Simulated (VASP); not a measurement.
# CaO (Fm-3m) in VASP: notebook, part 2 of 2

VASP 6.6.1. The steps go on from the part before.

## 4. Single point, PBEsol

INCAR reads:

```
ALGO     = Fast           # electronic algorithm
EDIFF    = 1E-6           # SCF threshold, eV
ENCUT    = 520            # plane-wave cutoff, eV
GGA      = PS             # functional
ISIF     = 2              # what is computed and relaxed
ISMEAR   = 0              # smearing method
LASPH    = T              # aspherical terms in the spheres
LCHARG   = T              # write CHGCAR
LELF     = T              # ELF
LREAL    = F              # projectors in reciprocal space
LVHAR    = T            
LWAVE    = F              # write WAVECAR
NELM     = 80             # most SCF steps
PREC     = Accurate       # precision mode
SIGMA    = 0.02           # smearing width, eV
```

KPOINTS reads:

```
k-points
0
Gamma
  8 8 8
```

POSCAR reads:

```
CaO
1.0
    0.0000000000      2.4535000000      2.4535000000
    2.4535000000      0.0000000000      2.4535000000
    2.4535000000      2.4535000000      0.0000000000
Ca O
1 1
Direct
    0.0000000000      0.0000000000      0.0000000000
    0.5000000000      0.5000000000      0.5000000000
```

Potentials or basis: VASP PAW PBE potentials, release 64 (Ca_sv, O).

Started as:

```sh
$ cat potpaw_PBE.64/Ca_sv/POTCAR potpaw_PBE.64/O/POTCAR > POTCAR
$ mpirun -np 1 vasp_std > vasp.out
```

OUTCAR:

```text
EDIFF = 1E-6
   ENCUT = 520
   GGA = PS
   ISIF = 2
   ISMEAR = 0
   LASPH = T
   LREAL = F
   NELM = 80
   PREC = Accurate

 ion  position               nearest neighbor table
   1  0.000  0.000  0.000-   2 2.45   2 2.45   2 2.45   2 2.45   2 2.45   2 2.45
   2  0.500  0.500  0.500-   1 2.45   1 2.45   1 2.45   1 2.45   1 2.45   1 2.45

  LATTYP: Found a face centered cubic cell.
 ALAT       =     4.9070000000

  Lattice vectors:

 A1 = (   0.0000000000,   2.4535000000,   2.4535000000)
 A2 = (   2.4535000000,   0.0000000000,   2.4535000000)
 A3 = (   2.4535000000,   2.4535000000,   0.0000000000)

Analysis of symmetry for initial positions (statically):
=====================================================================
 Subroutine PRICEL returns:
 Original cell was already a primitive cell.

 Routine SETGRP: Setting up the symmetry group for a
 face centered cubic supercell.

 Subroutine GETGRP returns: Found 48 space group operations
 (whereof 48 operations were pure point group operations)
 out of a pool of 48 trial point group operations.

The static configuration has the point symmetry O_h .

Analysis of symmetry for dynamics (positions and initial velocities):
=====================================================================
 Subroutine PRICEL returns:
 Original cell was already a primitive cell.

 Routine SETGRP: Setting up the symmetry group for a
 face centered cubic supercell.

 Subroutine GETGRP returns: Found 48 space group operations
 (whereof 48 operations were pure point group operations)
 out of a pool of 48 trial point group operations.

The dynamic configuration has the point symmetry O_h .

 Subroutine INISYM returns: Found 48 space group operations
 (whereof 48 operations are pure point group operations),
 and found     1 'primitive' translations

----------------------------------------------------------------------------------------

                                     Primitive cell

  volume of cell :      29.5385

[... 120 lines left out ...]
 RMM-DIIS sequential band-by-band and
 Gauss-broadening in eV      SIGMA  =   0.02
  energy-cutoff  :      520.00
  volume of cell :       29.54
 maximum number of plane-waves:       821
 NGX is ok and might be reduce to    28
   NGX = 13   NGY = 13   NGZ = 13

 number of electron      16.0000005 magnetization

 Free energy of the ion-electron system (eV)
  ---------------------------------------------------
  ext. energy  EPLUGINS =         0.00000000
  ---------------------------------------------------
  free energy    TOTEN  =       -13.35321096 eV

  energy without entropy =      -13.35321096  energy(sigma->0) =      -13.35321096

 E-fermi :   1.9511     XC(G=0): -10.4307

 val. band max:        1.8548967191   @ k =   0.0000   0.0000   0.0000
 cond. band min:       5.4081416274   @ k =   0.5000   0.5000   0.0000
 fundamental gap:      3.5532449083
 Fermi energy:         1.9511121684

 k-point     1 :       0.0000    0.0000    0.0000
  band No.  band energies     occupation
      1     -35.7891      2.00000
      2     -16.6702      2.00000
      3     -16.6702      2.00000
      4     -16.6702      2.00000
      5     -13.4705      2.00000
      6       1.8549      2.00000
      7       1.8549      2.00000
      8       1.8549      2.00000
      9       5.9404      0.00000
     10       7.8981      0.00000
     11       7.8981      0.00000
     12       7.8981      0.00000
[... 331 lines left out ...]
 k-point    24 :      -0.3750    0.2500    0.1250
  band No.  band energies     occupation
      1     -35.6961      2.00000
      2     -17.3841      2.00000
      3     -16.8706      2.00000
      4     -16.7760      2.00000
      5     -12.6971      2.00000
      6      -0.1402      2.00000
      7       0.7694      2.00000
      8       0.8703      2.00000
      9       8.3208      0.00000
     10       8.3768      0.00000
     11      10.2844      0.00000
     12      10.3394      0.00000

 [... further k-points ...]

------------------------ aborting loop because EDIFF is reached ----------------------------------------

  FORCE on cell =-STRESS in cart. coord.  units (eV):
  Direction    XX          YY          ZZ          XY          YZ          ZX
  --------------------------------------------------------------------------------------
  -------------------------------------------------------------------------------------
  Total       -1.4472615     -1.4472615     -1.4472615     -0.0000000      0.0000000      0.0000000
  in kB      -78.4999534    -78.4999534    -78.4999534     -0.0000000      0.0000000      0.0000000
  external PRESSURE =     -78.4999534 kB  Pullay stress =       0.0000000 kB

 VOLUME and BASIS-vectors are now :
 -----------------------------------------------------------------------------
  energy-cutoff  :      520.00
  volume of cell :       29.54
      direct lattice vectors                 reciprocal lattice vectors
     0.000000000  2.453500000  2.453500000    -0.203790503  0.203790503  0.203790503
     2.453500000  0.000000000  2.453500000     0.203790503 -0.203790503  0.203790503
     2.453500000  2.453500000  0.000000000     0.203790503  0.203790503 -0.203790503

 POSITION                                       TOTAL-FORCE (eV/Angst)
 -----------------------------------------------------------------------------------
      0.00000      0.00000      0.00000        -0.000000      0.000000     -0.000000
      2.45350      2.45350      2.45350         0.000000     -0.000000      0.000000
 -----------------------------------------------------------------------------------
    total drift:                                0.000000      0.000000      0.000000

  FREE ENERGIE OF THE ION-ELECTRON SYSTEM (eV)
  ---------------------------------------------------
  free  energy   TOTEN  =       -13.3532109571 eV

  energy  without entropy=      -13.3532109571  energy(sigma->0) =      -13.35321096
```

OSZICAR:

```text
N       E                     dE             d eps       ncg     rms          rms(c)
DAV:   1     0.130699440106E+03    0.13070E+03   -0.86024E+03   696   0.137E+03
DAV:   2    -0.779126482799E+01   -0.13849E+03   -0.13074E+03   824   0.336E+02
DAV:   3    -0.146383856014E+02   -0.68471E+01   -0.67893E+01   892   0.761E+01
[... 10 lines left out ...]
RMM:  14    -0.133532144919E+02   -0.43170E-04   -0.72106E-04  1131   0.111E-01    0.682E-02
RMM:  15    -0.133532247935E+02   -0.10302E-04   -0.21789E-04  1124   0.598E-02    0.574E-02
RMM:  16    -0.133532048598E+02    0.19934E-04   -0.14557E-04   995   0.873E-02    0.411E-03
RMM:  17    -0.133532087840E+02   -0.39242E-05   -0.46812E-05  1008   0.344E-02    0.101E-02
RMM:  18    -0.133532101542E+02   -0.13702E-05   -0.11592E-05   800   0.177E-02    0.669E-03
RMM:  19    -0.133532109571E+02   -0.80295E-06   -0.66302E-06   697   0.135E-02
   1 F= -.13353211E+02 E0= -.13353211E+02  d E =-.587683E-14
```

Run time: 15 s. Hardware: 1 thread of Intel Xeon Platinum 8488C (Sapphire Rapids), shared host; peak memory 0.15 GiB.

Results:

```yaml
Free_energy: -13.3532 eV
Pressure: -7.8 GPa
Band_gap_on_the_k_mesh: 3.55 eV, indirect (least direct gap 3.94 eV)
```

Caveat: the PAW data sets were made with another functional, which shifts forces and pressure a little; the cell was measured hot, at 1673 K.
